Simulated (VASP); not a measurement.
Wanted: the native input for a VASP 6.6.1 run.

```
Task                   : single point
Functional             : PBEsol
Potentials or basis    : VASP PAW PBE potentials, release 64 (Mg_sv, O)
Cutoff                 : 600 eV
k mesh                 : 12 × 12 × 12
Occupations            : gaussian, width 0.02 eV
Spin                   : no spin polarisation
Dipole correction      : no
Further INCAR settings : ALGO = Normal; EDIFF = 1e-06; NBANDS = 18
```

The structure of MgO2 lies in POSCAR:

```
MgO2
1.0
    1.5645289503      0.9032812106      3.4368771738
   -1.5645289503      0.9032812106      3.4368771738
    0.0000000000     -1.8065624212      3.4368771738
Mg O
1 2
Direct
    0.0000000000      0.0000000000      0.0000000000
    0.4291373465      0.4291373465      0.4291373465
    0.5708626535      0.5708626535      0.5708626535
```

This cell differs from its parent crystal: volume scaled by 0.97, then relaxed in part.

One way to write it, as run:

INCAR

```
SYSTEM = MgO2
  PREC = Accurate
  ENCUT = 600
  EDIFF = 1E-6
  ISMEAR = 0
  SIGMA = 0.02
  LREAL = .FALSE.
  LASPH = .TRUE.
  NELM = 120
  ALGO = Normal
  ISIF = 2
  LWAVE = .FALSE.
  LCHARG = .FALSE.
  GGA = PS
  NBANDS = 18
  GGA_COMPAT = .FALSE.
```

KPOINTS

```
Automatic mesh
0
G
  12 12 12
  0 0 0
```

Potentials or basis: VASP PAW PBE potentials, release 64 (Mg_sv, O).

Command:

```bash
$ cat potpaw_PBE.64/Mg_sv/POTCAR potpaw_PBE.64/O/POTCAR > POTCAR
$ mpirun -np 1 vasp_std > vasp.out
```

Results of the run:

| Property | Result |
| --- | --- |
| Pressure | 4.3 GPa |
| Largest force | 0.155 eV/Å |
| Band gap on the k mesh | 2.55 eV, direct |

Caveat: the cutoff is under 1.25 times the usual one of these potentials, so pressure, stress and relaxed cells hold a basis-set (Pulay) error; the PAW data sets were made with another functional, which shifts forces and pressure a little.

It took 2.9 min on 1 thread of AMD EPYC 7R43 64-Core Processor (Zen 3), on a shared host, peak memory 0.21 GiB.

Refining the calculation:

A setting needs another look in the VASP run above. ENCUT = 600 eV leaves little margin over the default cutoff (ENMAX) of the Mg_sv potential. An incomplete basis shows most in the stress, where it acts as a false pressure (Pulay stress), and so also in a relaxed cell. The usual choice for stresses is about 1.3 times the largest ENMAX.

The run was repeated with this line in the INCAR, all else as before:

```
ENCUT = 650
```

|  | first run | second run |
| --- | --- | --- |
| pressure (GPa) | 4.33 | 4.03 |
| gap on the k mesh (eV) | 2.55 | 2.55 |
| largest force on an atom (eV/Å) | 0.155 | 0.145 |

With the change the pressure falls by 0.30 GPa. As far as this setting goes, the second run's values are the better ones. The other settings and the input cell are as before, and weren't tested.

Both runs used VASP 6.6.1, the later one in a build with local bug fixes that don't change this comparison. The second took 68 s on one core of an Intel Xeon 6975P-C, on a shared host.
